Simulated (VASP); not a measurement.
# SiGe3 (P4/mmm) in VASP: notebook, part 2 of 2

VASP 6.6.1. The steps go on from the part before.

### 4 Relaxation of cell and atoms, PBE

The input, INCAR:

```
SYSTEM = SiGe3
ALGO = Normal ; EDIFF = 1E-6
EDIFFG = -0.04 ; ENCUT = 600
GGA = PE ; IBRION = 2
ISIF = 3 ; ISMEAR = 0
LASPH = .TRUE. ; LCHARG = .FALSE.
LREAL = .FALSE. ; LWAVE = .FALSE.
NELM = 100 ; NSW = 90
PREC = Accurate ; SIGMA = 0.1
```

The input, KPOINTS:

```
k-points
0
G
  6 6 2
  0 0 0
```

The input, POSCAR:

```
SiGe3
1.0
    2.9559021900      0.0000000000      0.0000000000
    0.0000000000      2.9559021900      0.0000000000
    0.0000000000      0.0000000000      8.3605539500
Si Ge
1 3
Direct
    0.5000000000      0.5000000000      0.0000000000
    0.0000000000      0.0000000000      0.7500000000
    0.5000000000      0.5000000000      0.5000000000
    0.0000000000      0.0000000000      0.2500000000
```

On the command line:

```
cat potpaw_PBE.64/Si/POTCAR potpaw_PBE.64/Ge_d/POTCAR > POTCAR
mpirun -np 1 vasp_std > vasp.out
```

Run time: 5.9 min. Hardware: 1 thread of Intel Xeon Platinum 8488C (Sapphire Rapids), shared host; peak memory 0.21 GiB.

It converged, with:

```
Free energy                           : -17.1559 eV
Relaxed volume                        : 18.59 Å³/atom
Relaxed cell                          : a = 2.937 Å, b = 2.937 Å, c = 8.621 Å, α = 90.00°, β = 90.00°, γ = 90.00°
Space group after relaxing (to 0.1 Å) : P4/mmm (No. 123)
Energy gained by relaxing             : 39.6 meV/atom
Ionic steps                           : 11
Pressure after relaxing               : 0.2 GPa
Largest force after relaxing          : 0.006 eV/Å
```

Forces on the atoms (eV/Å):
```
Si   0.000  0.000  0.000
Ge   0.000  0.000  0.006
Ge   0.000  0.000  0.000
Ge   0.000  0.000 -0.006
```

Stress tensor (GPa, compression positive):
```
0.23 0.00 0.00
0.00 0.23 0.00
0.00 0.00 0.08
```

Step by step:
| step | energy change (eV) | largest force (eV/Å) | pressure (GPa) | volume (Å³) |
| --- | --- | --- | --- | --- |
| 1 | 0.0000 | 0.5278 | 1.28 | 73.05 |
| 2 | -0.0341 | 0.4617 | -0.17 | 74.61 |
| 3 | -0.0486 | 0.3243 | -2.19 | 76.96 |
| 4 | -0.0707 | 0.2862 | -2.26 | 76.55 |
| 5 | -0.1268 | 0.1596 | -1.41 | 75.31 |
| 6 | -0.1207 | 0.2273 | 1.57 | 72.82 |
| 7 | -0.1484 | 0.0796 | -0.24 | 74.22 |
| 8 | -0.1485 | 0.0619 | -0.13 | 74.13 |
| 9 | -0.1531 | 0.0493 | 0.11 | 73.90 |
| 10 | -0.1558 | 0.0032 | 0.71 | 73.56 |
| 11 | -0.1583 | 0.0059 | 0.18 | 74.35 |

Final structure:
```cif
data_structure
_symmetry_space_group_name_H-M 'P 1'
_symmetry_Int_Tables_number 1
_cell_length_a 2.9367
_cell_length_b 2.9367
_cell_length_c 8.6206
_cell_angle_alpha 90.000
_cell_angle_beta 90.000
_cell_angle_gamma 90.000
_cell_volume 74.35
loop_
_atom_site_label
_atom_site_type_symbol
_atom_site_fract_x
_atom_site_fract_y
_atom_site_fract_z
_atom_site_occupancy
Si1 Si 0.50000 0.50000 0.00000 1
Ge1 Ge 0.00000 0.00000 0.77893 1
Ge2 Ge 0.50000 0.50000 0.50000 1
Ge3 Ge 0.00000 0.00000 0.22107 1
```

Levels at points of the mesh, in eV from the Fermi level:
| k point | band 19 | band 20 | band 21 | band 22 | band 23 | band 24 | band 25 | band 26 | band 27 |
| --- | --- | --- | --- | --- | --- | --- | --- | --- | --- |
| (0.00, 0.00, 0.00) | -5.74 | -4.53 | 2.54 | 2.54 | 3.24 | 4.07 | 4.78 | 4.78 | 5.10 |
| (0.50, 0.00, 0.00) | -7.68 | -5.75 | -5.51 | -1.19 | -0.70 | -0.23 | -0.20 | 6.06 | 6.47 |
| (0.50, 0.50, 0.00) | -4.59 | -4.59 | -4.30 | -2.37 | -2.37 | -2.06 | -2.06 | -0.45 | -0.38 |
| (0.00, 0.00, 0.50) | -7.95 | -1.30 | -0.50 | 2.65 | 2.65 | 3.96 | 3.96 | 5.41 | 6.03 |
| (0.50, 0.00, 0.50) | -8.30 | -4.71 | -4.08 | -3.83 | -3.02 | 2.57 | 3.20 | 3.86 | 4.52 |
| (0.50, 0.50, 0.50) | -4.46 | -4.44 | -4.44 | -3.29 | -3.29 | -0.51 | -0.51 | 0.24 | 0.27 |

Caveat: the k points lie up to 0.36 Å⁻¹ apart in the final cell; the highest band isn't always empty, so the run may have too few bands.

### 5 Single point, PBE

This run uses another cell than the first one, of 18.43 Å³/atom.

The input, INCAR:

```
SYSTEM = SiGe3
ALGO = Normal ; EDIFF = 1E-7
ENCUT = 520 ; GGA = PE
ISIF = 2 ; ISMEAR = 0
LASPH = .True. ; LCHARG = .True.
LELF = .True. ; LREAL = .False.
LVHAR = .True. ; LWAVE = .False.
NBANDS = 31 ; NELM = 60
PREC = Accurate ; SIGMA = 0.1
```

The input, KPOINTS:

```
k-points
0
Gamma
  16 16 6
  0 0 0
```

The input, POSCAR:

```
SiGe3
1.0
    2.9253201186      0.0000000000      0.0000000000
    0.0000000000      2.9253201186      0.0000000000
    0.0000000000      0.0000000000      8.6169791735
Si Ge
1 3
Direct
    0.5000000000      0.5000000000      0.0000000000
    0.0000000000      0.0000000000      0.7666489801
    0.5000000000      0.5000000000      0.5000000000
    0.0000000000      0.0000000000      0.2333510199
```

On the command line:

```
cat potpaw_PBE.64/Si/POTCAR potpaw_PBE.64/Ge_d/POTCAR > POTCAR
mpirun -np 1 vasp_std > vasp.out
```

Wall time 5.3 min (1 thread of Intel Xeon Platinum 8488C (Sapphire Rapids), shared host); peak memory 0.42 GiB.

Results (log left out):

* Free energy: -17.2965 eV
* Pressure: -0.1 GPa
* Band gap on the k mesh: zero (bands 23 and 24 overlap by 5.52 eV)

Forces in eV/Å, atoms in the order of the input:
```
Si   0.000  0.000  0.000
Ge   0.000  0.000  0.002
Ge   0.000  0.000  0.000
Ge   0.000  0.000 -0.002
```

Levels at points of the mesh, in eV from the Fermi level:
```
           k point  band 21  band 22  band 23  band 24  band 25  band 26
(0.00, 0.00, 0.00)     2.87     2.87     3.40     3.87     4.94     4.94
(0.50, 0.00, 0.00)    -5.61    -1.12    -0.86    -0.33    -0.22     6.36
(0.50, 0.50, 0.00)    -4.10    -2.32    -2.32    -2.11    -2.11    -0.42
(0.00, 0.00, 0.50)    -0.67     3.06     3.06     3.91     3.91     5.73
(0.50, 0.00, 0.50)    -4.08    -3.92    -3.36     2.83     3.34     3.62
(0.50, 0.50, 0.50)    -4.12    -3.44    -3.44    -0.24    -0.24     0.39
```

### 6 Overview

| task | cell | k mesh | cutoff (eV) | gap on the mesh (eV) | pressure (GPa) | largest force (eV/Å) |
| --- | --- | --- | --- | --- | --- | --- |
| single point | a = 2.956, b = 2.956, c = 8.361 Å, 4 atoms, atomic positions A | 6 × 6 × 2 | 520 | none | 1.3 | 0.53 |
| single point | a = 2.954, b = 2.954, c = 8.570 Å, 4 atoms, atomic positions B | 6 × 6 × 2 | 520 | none | -0.2 | - |
| relaxation of cell and atoms | relaxed from a = 2.956, b = 2.956, c = 8.361 Å, 4 atoms, atomic positions A | 6 × 6 × 2 | 600 | - | 0.2 | 0.01 |
| single point | a = 2.925, b = 2.925, c = 8.617 Å, 4 atoms, atomic positions C | 16 × 16 × 6 | 520 | none | -0.1 | - |

Alike in all rows: level PBE; potentials or basis VASP PAW PBE potentials, release 64 (Si, Ge_d); no spin polarisation; smearing gaussian 0.1 eV.

Caveats: some runs use coarse meshes; the highest band isn't always empty, so the run may have too few bands (at least some runs).

Total energies depend on the potentials used, so only differences within one code and one set of settings carry meaning.

Checking the settings:

There is a warning in the output of one of the VASP runs behind these results (SiGe3, PBE, 6×6×2 mesh):

```
Your highest band is occupied at some k-points! Unless you are
performing a calculation for an insulator or semiconductor, without
unoccupied bands, you have included TOO FEW BANDS!! Please increase
the parameter NBANDS in file INCAR to ensure that the highest band
is unoccupied at all k-points. It is always recommended to include
a few unoccupied bands to accelerate the convergence of
molecular-dynamics runs (even for insulators or semiconductors),
since the presence of unoccupied bands improves wavefunction
prediction and helps to suppress 'band-crossings'.
```

With 27 bands the highest one wasn't always empty. A run without an empty band can't tell whether further states should be occupied, and if they should, its results are off.

The run was repeated with this line in the INCAR, and nothing else changed:

```
NBANDS = 38
```

The warning no longer appears.

|  | first run | second run |
| --- | --- | --- |
| energy per atom, σ → 0 (eV) | -4.2870 | -4.2870 |
| relaxed volume per atom (Å³) | 18.59 | 18.64 |
| relaxed length of the first cell vector (Å) | 2.937 | 2.939 |
| relaxed length of the third cell vector (Å) | 8.621 | 8.634 |

Here the values hardly move, which could only be known by checking.

Both runs used VASP 6.6.1, the later one in a build with local bug fixes. The second took 6.0 min on one core of an Intel Xeon 6975P-C, on a shared host.
